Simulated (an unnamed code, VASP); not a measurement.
# IrPt2 (Pt-Ir-Pt stack, (100) layers): VASP beside the unnamed code, part 2 of 2

One calculation is typed for both programs; each brings its own data sets. How far apart do they land? The cell is taken from a series of runs on this material, whose earlier steps may have relaxed, scaled, displaced or heated it; both programs get it as it stands.

VASP 6.6.1 and the unnamed code.

So far: Set-up; the unnamed code: zone-centre phonons, PBE.

## Step 3: VASP: zone-centre phonons, PBE

Level of this step: PBE; plane waves and PAW (Pt, Ir) (VASP).

The same cell, functional, mesh and smearing now go to VASP, with its own data sets.

Lines of VASP's logs that name or quote its potential files are left out.

File INCAR:

```
SYSTEM = IrPt2
PREC = Accurate
ENCUT = 500
EDIFF = 1E-08
NELM = 120
ISMEAR = 1
SIGMA = 0.2
LREAL = .FALSE.
ALGO = Normal
GGA = PE
NBANDS = 20
LASPH = .TRUE.
LORBIT = 11
LWAVE = .FALSE.
LCHARG = .FALSE.
ISIF = 2
LDIPOL = .TRUE.
IDIPOL = 3
DIPOL = 0.5 0.5 0.236
LVHAR = .TRUE.
IBRION = 8
GGA_COMPAT = .FALSE.
NELMDL = -8
KPAR = 2
```

File POSCAR:

```
IrPt2
1.0
    2.7184921118      0.0000000000      0.0000000000
    0.0000000000      2.7184921118      0.0000000000
    0.0000000000      0.0000000000     31.4799997680
Pt Ir
2 1
Direct
    0.0000000000      0.0000000000      0.1746524221
    0.0000000000      0.0000000000      0.2967580007
    0.5000000000      0.5000000000      0.2357052114
```

File KPOINTS:

```
Automatic mesh
0
Gamma
6 6 1
0 0 0
```

PAW data sets: Pt and Ir (PBE family, release 64).

On the command line:

```
$ mpirun -np 2 vasp_std
```

Numbers of over 12 decimals in the logs are rounded to 6 here.

What it wrote:

```text
[banner, memory and clock lines left out]
running    2 mpi-ranks, on    1 nodes
 distrk:  each k-point on    1 cores,    2 groups
 distr:  one band on    1 cores,    1 groups

 POSCAR found type information on POSCAR PtIr
 POSCAR found :  2 types and       3 ions
 LDA part: xc-table for (Slater+PW92), standard interpolation
 POSCAR, INCAR and KPOINTS ok, starting setup
 FFT: planning ... GRIDC
 FFT: planning ... GRID_SOFT
 FFT: planning ... GRID
 WAVECAR not read
 entering main loop
       N       E                     dE             d eps       ncg     rms          rms(c)
DAV:   1     0.219838219341E+03    0.21984E+03   -0.10191E+04   400   0.106E+03
DAV:   2    -0.106614749395E+01   -0.22090E+03   -0.20146E+03   544   0.251E+02
DAV:   3    -0.198189011810E+02   -0.18753E+02   -0.17214E+02   500   0.720E+01
DAV:   4    -0.206249062572E+02   -0.80601E+00   -0.76734E+00   512   0.136E+01
DAV:   5    -0.206459745863E+02   -0.21068E-01   -0.21029E-01   504   0.227E+00
DAV:   6    -0.206468075532E+02   -0.83297E-03   -0.83295E-03   556   0.394E-01
DAV:   7    -0.206468461302E+02   -0.38577E-04   -0.38577E-04   556   0.537E-02
DAV:   8    -0.206468466539E+02   -0.52374E-06   -0.52380E-06   588   0.717E-03    0.203E+01
DAV:   9    -0.194168155317E+02    0.12300E+01   -0.30616E+00   472   0.161E+01    0.102E+01
DAV:  10    -0.196749559460E+02   -0.25814E+00   -0.24602E+00   508   0.151E+01    0.559E+00
DAV:  11    -0.193312731375E+02    0.34368E+00   -0.29690E+00   520   0.175E+01    0.294E+00
DAV:  12    -0.192683280313E+02    0.62945E-01   -0.11784E-01   528   0.419E+00    0.927E-01
DAV:  13    -0.192525420707E+02    0.15786E-01   -0.44400E-02   584   0.234E+00    0.270E-01
DAV:  14    -0.192524144370E+02    0.12763E-03   -0.16794E-03   464   0.349E-01    0.218E-01
[...]
DAV:  23    -0.192520400172E+02   -0.34359E-06   -0.30151E-08   320   0.733E-04    0.236E-04
DAV:  24    -0.192520402224E+02   -0.20518E-06   -0.99099E-09   288   0.414E-04    0.805E-05
DAV:  25    -0.192520403438E+02   -0.12140E-06   -0.24623E-09   284   0.235E-04    0.698E-05
DAV:  26    -0.192520404684E+02   -0.12463E-06   -0.37529E-09   280   0.176E-04    0.289E-05
DAV:  27    -0.192520405320E+02   -0.63606E-07   -0.13347E-09   276   0.991E-05    0.331E-05
DAV:  28    -0.192520405607E+02   -0.28631E-07   -0.38785E-10   264   0.813E-05    0.128E-05
DAV:  29    -0.192520405725E+02   -0.11852E-07   -0.11489E-10   236   0.555E-05    0.760E-06
DAV:  30    -0.192520405782E+02   -0.56598E-08   -0.35415E-11   232   0.336E-05
   1 F= -.19252041E+02 E0= -.19255211E+02  d E =0.951230E-02
 Linear response reoptimize wavefunctions to high precision
DAV:   1    -0.192520405787E+02   -0.52751E-09    0.68373E-12   228   0.235E-05
DAV:   2    -0.192520405787E+02   -0.72760E-11    0.30357E-11   248   0.117E-05
 Linear response DOF=           4
 Linear response progress:
  Degree of freedom:   1/  4
       N       E                     dE             d eps       ncg     rms          rms(c)
RMM:   1    -0.234524547670E+00   -0.23452E+00   -0.23498E-01  1067   0.323E+00
RMM:   2    -0.232194409682E+00    0.23301E-02   -0.48009E-03   938   0.595E-01    0.137E-01
RMM:   3    -0.231715901852E+00    0.47851E-03   -0.35388E-04   964   0.134E-01    0.768E-02
RMM:   4    -0.231444863557E+00    0.27104E-03   -0.52092E-04   959   0.126E-01    0.304E-02
RMM:   5    -0.231454882560E+00   -0.10019E-04   -0.30887E-05  1011   0.349E-02    0.450E-02
RMM:   6    -0.231412295076E+00    0.42587E-04   -0.92325E-06  1010   0.191E-02    0.979E-03
RMM:   7    -0.231356830578E+00    0.55464E-04   -0.40853E-06   971   0.117E-02    0.470E-03
RMM:   8    -0.231350080322E+00    0.67503E-05   -0.10872E-07   935   0.547E-03    0.949E-04
RMM:   9    -0.231342104330E+00    0.79760E-05   -0.18031E-07  1013   0.146E-03    0.678E-04
RMM:  10    -0.231338056634E+00    0.40477E-05    0.35003E-08  1022   0.524E-04    0.551E-04
RMM:  11    -0.231336966074E+00    0.10906E-05   -0.31388E-08  1029   0.248E-04    0.669E-05
RMM:  12    -0.231336974727E+00   -0.86535E-08    0.69756E-10  1033   0.550E-05    0.127E-05
 first order change of Fermi-energy  -0.70413E-03
 force on displaced ion       1 direction 1 :  -4.304   0.000   0.013
 Linear response progress:
  Degree of freedom:   2/  4
       N       E                     dE             d eps       ncg     rms          rms(c)
RMM:   1    -0.385713338950E+00   -0.38571E+00    0.13885E+00  1143   0.638E+00
RMM:   2    -0.417537249684E+00   -0.31824E-01   -0.81119E-02   578   0.179E+00    0.238E+00
RMM:   3    -0.345340646986E+01   -0.30359E+01   -0.15411E+00   829   0.578E+00    0.156E+01
[... 3 lines left out ...]
RMM:   7    -0.302547543561E+00   -0.33199E-03   -0.28741E-04   577   0.113E-01    0.208E-01
RMM:   8    -0.302848953763E+00   -0.30141E-03   -0.21163E-04   636   0.905E-02    0.246E-02
RMM:   9    -0.302906600409E+00   -0.57647E-04   -0.12128E-05   631   0.217E-02    0.113E-02
RMM:  10    -0.302901554861E+00    0.50455E-05   -0.75021E-06   627   0.152E-02    0.818E-03
RMM:  11    -0.302960727080E+00   -0.59172E-04   -0.27799E-06   646   0.748E-03    0.534E-03
RMM:  12    -0.303039771228E+00   -0.79044E-04   -0.28697E-06   666   0.474E-03    0.271E-03
RMM:  13    -0.303082412762E+00   -0.42642E-04   -0.16418E-06   671   0.261E-03    0.176E-03
RMM:  14    -0.303105304167E+00   -0.22891E-04   -0.15572E-06   632   0.222E-03    0.490E-04
RMM:  15    -0.303113038554E+00   -0.77344E-05   -0.11696E-06   676   0.165E-03    0.300E-04
RMM:  16    -0.303111304060E+00    0.17345E-05   -0.12445E-06   677   0.509E-04    0.231E-04
RMM:  17    -0.303107130080E+00    0.41740E-05   -0.14406E-06   699   0.543E-04    0.138E-04
RMM:  18    -0.303106200994E+00    0.92909E-06   -0.43398E-07   679   0.230E-04    0.982E-05
RMM:  19    -0.303104764514E+00    0.14365E-05   -0.36356E-07   678   0.143E-04    0.587E-05
RMM:  20    -0.303103832826E+00    0.93169E-06   -0.36798E-07   669   0.891E-05    0.253E-05
RMM:  21    -0.303103607262E+00    0.22556E-06   -0.85492E-08   650   0.369E-05    0.136E-05
RMM:  22    -0.303103433600E+00    0.17366E-06   -0.42152E-08   664   0.342E-05    0.457E-06
RMM:  23    -0.303103436731E+00   -0.31316E-08   -0.36070E-08   583   0.103E-05    0.482E-06
 first order change of Fermi-energy   0.34858E+00
 force on displaced ion       1 direction 3 :  -0.000   0.000 -10.388
 Linear response progress:
  Degree of freedom:   3/  4
       N       E                     dE             d eps       ncg     rms          rms(c)
RMM:   1    -0.179450323073E+00   -0.17945E+00   -0.14436E-01  1163   0.248E+00
RMM:   2    -0.175841624785E+00    0.36087E-02   -0.49587E-03   896   0.544E-01    0.158E-01
RMM:   3    -0.175177312757E+00    0.66431E-03   -0.54704E-04   909   0.152E-01    0.890E-02
RMM:   4    -0.174932312835E+00    0.24500E-03   -0.85190E-04   957   0.156E-01    0.194E-02
RMM:   5    -0.174919221879E+00    0.13091E-04   -0.25299E-05   953   0.354E-02    0.100E-02
RMM:   6    -0.174888358976E+00    0.30863E-04   -0.39817E-06   933   0.142E-02    0.905E-03
RMM:   7    -0.174881116117E+00    0.72429E-05   -0.12564E-06   861   0.929E-03    0.137E-03
RMM:   8    -0.174871947935E+00    0.91682E-05   -0.32914E-07   971   0.293E-03    0.465E-04
RMM:   9    -0.174869520086E+00    0.24278E-05   -0.25378E-08  1016   0.651E-04    0.274E-04
RMM:  10    -0.174867937554E+00    0.15825E-05   -0.10647E-08   994   0.237E-04    0.617E-05
RMM:  11    -0.174867962231E+00   -0.24677E-07    0.87769E-10  1015   0.630E-05    0.219E-05
RMM:  12    -0.174868051043E+00   -0.88812E-07    0.18860E-10  1021   0.301E-05    0.610E-06
RMM:  13    -0.174868039651E+00    0.11391E-07   -0.48790E-10  1022   0.969E-06    0.503E-06
RMM:  14    -0.174868058125E+00   -0.18474E-07   -0.14567E-09   907   0.542E-06    0.719E-07
RMM:  15    -0.174868057309E+00    0.81626E-09   -0.95583E-10   665   0.180E-06    0.375E-07
 first order change of Fermi-energy   0.39015E-03
 force on displaced ion       3 direction 1 :  -8.947   0.000   0.000
 Linear response progress:
  Degree of freedom:   4/  4
       N       E                     dE             d eps       ncg     rms          rms(c)
RMM:   1    -0.309451857876E+00   -0.30945E+00    0.61314E-01  1086   0.497E+00
RMM:   2    -0.352614852416E+00   -0.43163E-01   -0.17302E-02   588   0.150E+00    0.245E+00
RMM:   3    -0.387103415264E+01   -0.35184E+01   -0.18188E+00   868   0.627E+00    0.169E+01
RMM:   4    -0.294405126295E+00    0.35766E+01   -0.11158E+00   893   0.489E+00    0.200E+00
RMM:   5    -0.234820267506E+00    0.59585E-01   -0.39589E-02   620   0.971E-01    0.404E-01
RMM:   6    -0.232839170747E+00    0.19811E-02   -0.42442E-03   637   0.284E-01    0.476E-02
RMM:   7    -0.232917914985E+00   -0.78744E-04   -0.16652E-04   645   0.588E-02    0.280E-02
RMM:   8    -0.232998548264E+00   -0.80633E-04   -0.28276E-05   643   0.224E-02    0.969E-03
RMM:   9    -0.233040506314E+00   -0.41958E-04   -0.28442E-06   657   0.677E-03    0.522E-03
RMM:  10    -0.233084884161E+00   -0.44378E-04   -0.19266E-06   644   0.480E-03    0.368E-03
RMM:  11    -0.233097810577E+00   -0.12926E-04   -0.96976E-08   616   0.253E-03    0.238E-03
RMM:  12    -0.233121091910E+00   -0.23281E-04   -0.81474E-07   677   0.230E-03    0.680E-04
RMM:  13    -0.233143986678E+00   -0.22895E-04   -0.12061E-06   693   0.209E-03    0.719E-04
RMM:  14    -0.233148424770E+00   -0.44381E-05   -0.79071E-07   688   0.795E-04    0.226E-04
RMM:  15    -0.233151759388E+00   -0.33346E-05   -0.18543E-07   710   0.771E-04    0.192E-04
RMM:  16    -0.233151071070E+00    0.68832E-06   -0.15060E-06   688   0.373E-04    0.611E-05
RMM:  17    -0.233149830785E+00    0.12403E-05   -0.15406E-06   698   0.215E-04    0.763E-05
RMM:  18    -0.233148701948E+00    0.11288E-05    0.36200E-08   692   0.167E-04    0.758E-05
RMM:  19    -0.233147960564E+00    0.74138E-06    0.26947E-07   671   0.854E-05    0.301E-05
RMM:  20    -0.233147624874E+00    0.33569E-06    0.34629E-08   662   0.491E-05    0.123E-05
RMM:  21    -0.233147489312E+00    0.13556E-06   -0.13915E-08   657   0.272E-05    0.445E-06
RMM:  22    -0.233147456675E+00    0.32637E-07   -0.33409E-08   592   0.121E-05    0.100E-06
RMM:  23    -0.233147450595E+00    0.60799E-08    0.86292E-09   517   0.482E-06    0.188E-06
 first order change of Fermi-energy   0.49403E-01
 force on displaced ion       3 direction 3 :  -0.000   0.000  -9.510
 Linear response finished
```

Parts of OUTCAR (step 3):

```text
ion  position               nearest neighbor table
   1  0.000  0.000  0.175-   3 2.72   3 2.72   3 2.72   3 2.72
   2  0.000  0.000  0.297-   3 2.72   3 2.72   3 2.72   3 2.72
   3  0.500  0.500  0.236-   1 2.72   2 2.72   1 2.72   2 2.72   1 2.72   2 2.72   1 2.72   2 2.72

  LATTYP: Found a simple tetragonal cell.
 ALAT       =     2.7184921118
 C/A-ratio  =    11.5799489104

 Subroutine GETGRP returns: Found 16 space group operations
 (whereof  8 operations were pure point group operations)

The static configuration has the point symmetry C_4v.
 The point group associated with its full space group is D_4h.

 Found     10 irreducible k-points:

   k-points           NKPTS =     10   k-points in BZ     NKDIM =     10   number of bands    NBANDS=     20

   dimension x,y,z NGX =    20 NGY =   20 NGZ =  240
   dimension x,y,z NGXF=    40 NGYF=   40 NGZF=  480

   ENCUT  =  500.0 eV  36.75 Ry    6.06 a.u.   4.96  4.96 57.40*2*pi/ulx,y,z

   NELECT =      29.0000    total number of electrons

 k-points in reciprocal lattice and weights: Automatic mesh
   0.00000000  0.00000000  0.00000000       0.028
   0.16666667  0.00000000  0.00000000       0.111
   0.33333333  0.00000000  0.00000000       0.111
   0.50000000  0.00000000  0.00000000       0.056
   0.16666667  0.16666667  0.00000000       0.111
   0.33333333  0.16666667  0.00000000       0.222
   0.50000000  0.16666667  0.00000000       0.111
   0.33333333  0.33333333  0.00000000       0.111
   0.50000000  0.33333333  0.00000000       0.111
   0.50000000  0.50000000  0.00000000       0.028

 dipolmoment           0.000000      0.000000     -0.000000 electrons x Angstroem

 average (electrostatic) potential at core
       1 -76.5218       2 -76.5218       3 -61.3265

  Total        0.1315811      0.1315811     -0.4269542      0.0000000      0.0000000     -0.0000000
  in kB        0.9061772      0.9061772     -2.9403630      0.0000000      0.0000000     -0.0000000
  external PRESSURE =      -0.3760029 kB  Pullay stress =       0.0000000 kB

  energy-cutoff  :      500.00
  volume of cell :      232.64
      direct lattice vectors                 reciprocal lattice vectors
     2.718492112  0.000000000  0.000000000     0.367850985  0.000000000  0.000000000
     0.000000000  2.718492112  0.000000000     0.000000000  0.367850985  0.000000000
     0.000000000  0.000000000 31.479999768     0.000000000  0.000000000  0.031766201

 POSITION                                       TOTAL-FORCE (eV/Angst)
 -----------------------------------------------------------------------------------
      0.00000      0.00000      5.49806        -0.000000     -0.000000      0.102323
      0.00000      0.00000      9.34194        -0.000000      0.000000     -0.102323
      1.35925      1.35925      7.42000         0.000000     -0.000000      0.000000
 -----------------------------------------------------------------------------------
    total drift:                                0.000000      0.000000     -0.000026

 Eigenvectors and eigenvalues of the dynamical matrix
 ----------------------------------------------------

   1 f  =    5.015972 THz    31.516279 2PiTHz  167.314804 cm-1    20.744383 meV
             X         Y         Z           dx          dy          dz
      0.000000  0.000000  5.498058     0.000000    0.000000    0.501680
      0.000000  0.000000  9.341942     0.000000    0.000000    0.501680
      1.359246  1.359246  7.420000    -0.000000   -0.000000   -0.704723

   2 f  =    4.121010 THz    25.893070 2PiTHz  137.462101 cm-1    17.043121 meV
             X         Y         Z           dx          dy          dz
      0.000000  0.000000  5.498058    -0.398204   -0.080737    0.000000
      0.000000  0.000000  9.341942    -0.398204   -0.080737   -0.000000
      1.359246  1.359246  7.420000     0.802111    0.162630   -0.000000

   3 f  =    4.121010 THz    25.893070 2PiTHz  137.462101 cm-1    17.043121 meV
             X         Y         Z           dx          dy          dz
      0.000000  0.000000  5.498058     0.080737   -0.398204   -0.000000
      0.000000  0.000000  9.341942     0.080737   -0.398204    0.000000
      1.359246  1.359246  7.420000    -0.162630    0.802111   -0.000000

   4 f  =    3.709640 THz    23.308357 2PiTHz  123.740280 cm-1    15.341833 meV
             X         Y         Z           dx          dy          dz
      0.000000  0.000000  5.498058    -0.000000    0.000000   -0.707107
      0.000000  0.000000  9.341942    -0.000000    0.000000    0.707107
      1.359246  1.359246  7.420000     0.000000    0.000000   -0.000000

   5 f  =    2.275393 THz    14.296718 2PiTHz   75.898951 cm-1     9.410266 meV
             X         Y         Z           dx          dy          dz
      0.000000  0.000000  5.498058     0.009803    0.707039   -0.000000
      0.000000  0.000000  9.341942    -0.009803   -0.707039    0.000000
      1.359246  1.359246  7.420000    -0.000000   -0.000000    0.000000

   6 f  =    2.275393 THz    14.296718 2PiTHz   75.898951 cm-1     9.410266 meV
             X         Y         Z           dx          dy          dz
      0.000000  0.000000  5.498058     0.707039   -0.009803   -0.000000
      0.000000  0.000000  9.341942    -0.707039    0.009803    0.000000
      1.359246  1.359246  7.420000     0.000000   -0.000000    0.000000

   7 f/i=    0.000481 THz     0.003025 2PiTHz    0.016058 cm-1     0.001991 meV
             X         Y         Z           dx          dy          dz
      0.000000  0.000000  5.498058    -0.106706    0.568796   -0.000000
      0.000000  0.000000  9.341942    -0.106706    0.568796   -0.000000
      1.359246  1.359246  7.420000    -0.105947    0.564752   -0.000000

   8 f/i=    0.000481 THz     0.003025 2PiTHz    0.016058 cm-1     0.001991 meV
             X         Y         Z           dx          dy          dz
      0.000000  0.000000  5.498058     0.568796    0.106706   -0.000000
      0.000000  0.000000  9.341942     0.568796    0.106706   -0.000000
      1.359246  1.359246  7.420000     0.564752    0.105947   -0.000000

   9 f/i=    0.895981 THz     5.629618 2PiTHz   29.886725 cm-1     3.705480 meV
             X         Y         Z           dx          dy          dz
      0.000000  0.000000  5.498058    -0.000000   -0.000000   -0.498314
      0.000000  0.000000  9.341942    -0.000000   -0.000000   -0.498314
      1.359246  1.359246  7.420000    -0.000000   -0.000000   -0.709483

 ELASTIC MODULI CONTR FROM IONIC RELAXATION (kBar)
 Direction    XX          YY          ZZ          XY          YZ          ZX
 --------------------------------------------------------------------------------
 XX        -145.2327   -145.2327   -272.8187      0.0000      0.0000     -0.0000
 YY        -145.2327   -145.2327   -272.8187      0.0000      0.0000     -0.0000
 ZZ        -272.8187   -272.8187   -512.4882      0.0000      0.0000     -0.0000
 XY           0.0000      0.0000      0.0000      0.0000      0.0000      0.0000
 YZ           0.0000      0.0000      0.0000      0.0000   -121.8814      0.0000
 ZX          -0.0000     -0.0000     -0.0000      0.0000      0.0000   -143.0646
 --------------------------------------------------------------------------------

 vacuum level on the upper side and lower side of the slab         3.161         3.161
```

This run has no spin polarisation. Its electron count is odd, so without a moment it is a metal by construction. Energies printed during the response cycles are not total energies of the cell.

## Step 4: Comparison

Known differences besides the potentials themselves: the unnamed code cuts the interaction across the vacuum, VASP repeats the sheet with a dipole correction (LDIPOL); VASP's run holds the zone centre alone; the data sets hold 53 valence electrons in the unnamed code (on its PAW soft_1 files) and 29 in VASP; the cutoff is 420 eV in the unnamed code and 500 eV in VASP. Total energies have different zeros and are not compared.

The two programs side by side:

```csv
quantity,unnamed code,VASP,difference
frequency 1 of the sorted lists (cm⁻¹),0.0,-29.9,+29.9
```

That frequency is where the two lists differ most. Here are all the zone-centre modes by rising frequency (cm⁻¹; imaginary ones negative). Three are rigid translations and should lie at zero:

| program | modes |
| --- | --- |
| unnamed code | 0.0, 0.0, 0.0, 74.7, 74.7, 123.7, 137.7, 137.7, 163.8 |
| VASP | -29.9, 0.0, 0.0, 75.9, 75.9, 123.7, 137.5, 137.5, 167.3 |

Not compared: the zone-centre modes one by one (VASP has an acoustic mode far from zero). Where the cell holds vacuum, a pressure given here is an average over it and none of the material.

## Step 5: What came out

| Property | Result |
| --- | --- |
| difference in frequency 1 of the sorted lists (zone-centre phonons, PBE) | 30 cm⁻¹ |

What this shows: The difference in frequency 1 of the sorted lists is 30 cm⁻¹ (zone-centre phonons, PBE). The data sets hold unlike numbers of valence electrons (53 in the unnamed code and 29 in VASP), so part of the differences may come from the potentials. What causes the difference of the zone-centre phonons, PBE pair stays open here. 1 further pair of this series is not shown here. Such differences can come from data sets, numerical settings and the points named under the comparisons, not from the functional's error against experiment.

## Correction: the dipole correction in a response run

The input of VASP's phonon run in step 3 combines linear response (IBRION = 8) with the dipole correction (LDIPOL). VASP doesn't warn of that, but in this version the combination can spoil the modes that move atoms along the normal. The modes show it: a free slab can be moved in any direction at no cost, so three of them must be zero, yet only two lie within 10 cm⁻¹ of zero.

The rerun leaves the dipole correction out. Changes to INCAR:

```diff
-LDIPOL = .TRUE.
-IDIPOL = 3
-DIPOL = 0.5 0.5 0.236
-LVHAR = .TRUE.
```

The runs of the test:

| run | LDIPOL |
| --- | --- |
| first run | on |
| rerun | off |
| finite displacements | on |

The modes in cm⁻¹, with imaginary ones negative and each column sorted, so that a row need not be the same vibration throughout:

| no. | first run | rerun | finite displacements | unnamed code, unchanged |
| --- | --- | --- | --- | --- |
| 1 | -29.9 | 0.0 | 0.0 | 0.0 |
| 2 | 0.0 | 0.0 | 0.0 | 0.0 |
| 3 | 0.0 | 0.0 | 0.0 | 0.0 |
| 4 | 75.9 | 75.9 | 74.6 | 74.7 |
| 5 | 75.9 | 75.9 | 74.6 | 74.7 |
| 6 | 123.7 | 123.8 | 123.8 | 123.7 |
| 7 | 137.5 | 137.5 | 137.5 | 137.7 |
| 8 | 137.5 | 137.5 | 137.5 | 137.7 |
| 9 | 167.3 | 163.3 | 163.5 | 163.8 |

Finite displacements (IBRION = 6) are an independent check, and do work with the dipole correction. Row by row, the rerun and that check differ by at most 1.4 cm⁻¹. Differences are taken before rounding. The first run was on 2 MPI ranks of Intel Xeon Platinum 8481C at 2.70GHz (Sapphire Rapids), shared host. The new runs used another build of VASP 6.6.1, on 2 MPI ranks of AMD EPYC (Zen 3) in a virtual machine, shared host.

Row by row, the first run and the rerun differ most at no. 1 (-29.9 against 0.0 cm⁻¹). Row by row, the rerun and the unnamed code differ by at most 1.3 cm⁻¹. The new values replace the first ones. The other numbers above are still those of the first settings.

[Lines on the potential files, build, host, timing and source positions are cut from VASP's logs without a mark.]

[Logs are printed without paths, hosts, clocks, repeated set-up lines and the standing remarks that a program may print on its own settings, such as how far it seeks lower states.]

[Hosts, paths, dates, database ids (printed as entryN), source tags and the programs' standing remarks are cut or masked in the printed files.]

[VASP runs that did not converge can be left out without a line of their own.]
